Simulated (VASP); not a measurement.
Write the native input for VASP 6.6.1 that does the following.

* Task: relaxation of cell and atoms
* Functional: PBE
* Potentials or basis: VASP PAW PBE potentials, release 64 (Mg_sv, Si, N)
* Cutoff: 600 eV
* k mesh: 6 × 6 × 6
* Occupations: gaussian, width 0.1 eV
* Spin: no spin polarisation
* Dipole correction: no
* Further INCAR settings: ALGO = Normal; EDIFF = 1e-07; IBRION = 2; EDIFFG = -0.04; NSW = 90; ISIF = 3

The structure of MgSi2N2 lies in POSCAR:

```
MgSi2N2
1.0
   -1.9590733600      1.9590733600      4.4890509400
    1.9590733600     -1.9590733600      4.4890509400
    1.9590733600      1.9590733600     -4.4890509400
Mg Si N
1 2 2
Direct
    0.0000000000      0.0000000000      0.0000000000
    0.3750000000      0.3750000000      0.0000000000
    0.6250000000      0.6250000000      0.0000000000
    0.7500000000      0.2500000000      0.5000000000
    0.2500000000      0.7500000000      0.5000000000
```

One way to write it, as run:

INCAR

```
SYSTEM = MgSi2N2
PREC = Accurate
ENCUT = 600
EDIFF = 1E-7
ISMEAR = 0
SIGMA = 0.1
LREAL = .False.
LASPH = .True.
NELM = 120
ALGO = Normal
ISIF = 3
LWAVE = .False.
LCHARG = .False.
GGA = PE
IBRION = 2
NSW = 90
EDIFFG = -0.04
GGA_COMPAT = .False.
NELMIN = 4
```

KPOINTS

```
regular mesh
0
Gamma
  6 6 6
  0 0 0
```

Potentials or basis: VASP PAW PBE potentials, release 64 (Mg_sv, Si, N).

Launch:

```sh
$ cat potpaw_PBE.64/Mg_sv/POTCAR potpaw_PBE.64/Si/POTCAR potpaw_PBE.64/N/POTCAR > POTCAR
$ mpirun -np 1 vasp_std > vasp.out
```

Results of the run:

```
Relaxed volume                         : 11.02 Å³/atom
Relaxed cell                           : a = 4.871 Å, b = 4.871 Å, c = 4.871 Å, α = 135.96°, β = 135.96°, γ = 64.04°
Space group after relaxing (to 0.05 Å) : I4/mmm (No. 139)
Energy gained by relaxing              : 576.4 meV/atom
Ionic steps                            : 9
Pressure after relaxing                : 0.4 GPa
Largest force after relaxing           : 0.004 eV/Å
Band gap on the k mesh                 : zero (band 14 reaches 9.63 eV, above the bottom of band 15 at 8.74 eV)
```

Caveat: the k points lie up to 0.41 Å⁻¹ apart in the final cell; the cutoff is under 1.25 times the usual one of these potentials, so pressure, stress and relaxed cells hold a basis-set (Pulay) error; the volume moved by over 15 % at a fixed basis, so the end points are rough.

Run time: 4.6 min on 1 thread of Intel(R) Xeon(R) Platinum 8488C (Sapphire Rapids), with other jobs on the host, peak memory 0.29 GiB.

Refining the calculation:

There is a fault in the input of the VASP run above. ENCUT = 600 eV leaves little margin over the default cutoff (ENMAX) of the Mg_sv potential. An incomplete basis shows most in the stress, where it acts as a false pressure (Pulay stress), and so also in a relaxed cell. The usual choice for stresses is about 1.3 times the largest ENMAX.

The run was repeated with this line in the INCAR, all else as before:

```
ENCUT = 650
```

|  | first run | second run |
| --- | --- | --- |
| relaxed volume per atom (Å³) | 11.02 | 11.05 |
| relaxed length of the first cell vector (Å) | 4.871 | 4.879 |

Here the values hardly move, which could only be known by checking.

Both runs used VASP 6.6.1, the later one in a build with local bug fixes that don't change this comparison. The second took 5.8 min on one core of an Intel Xeon 6975P-C, on a shared host.
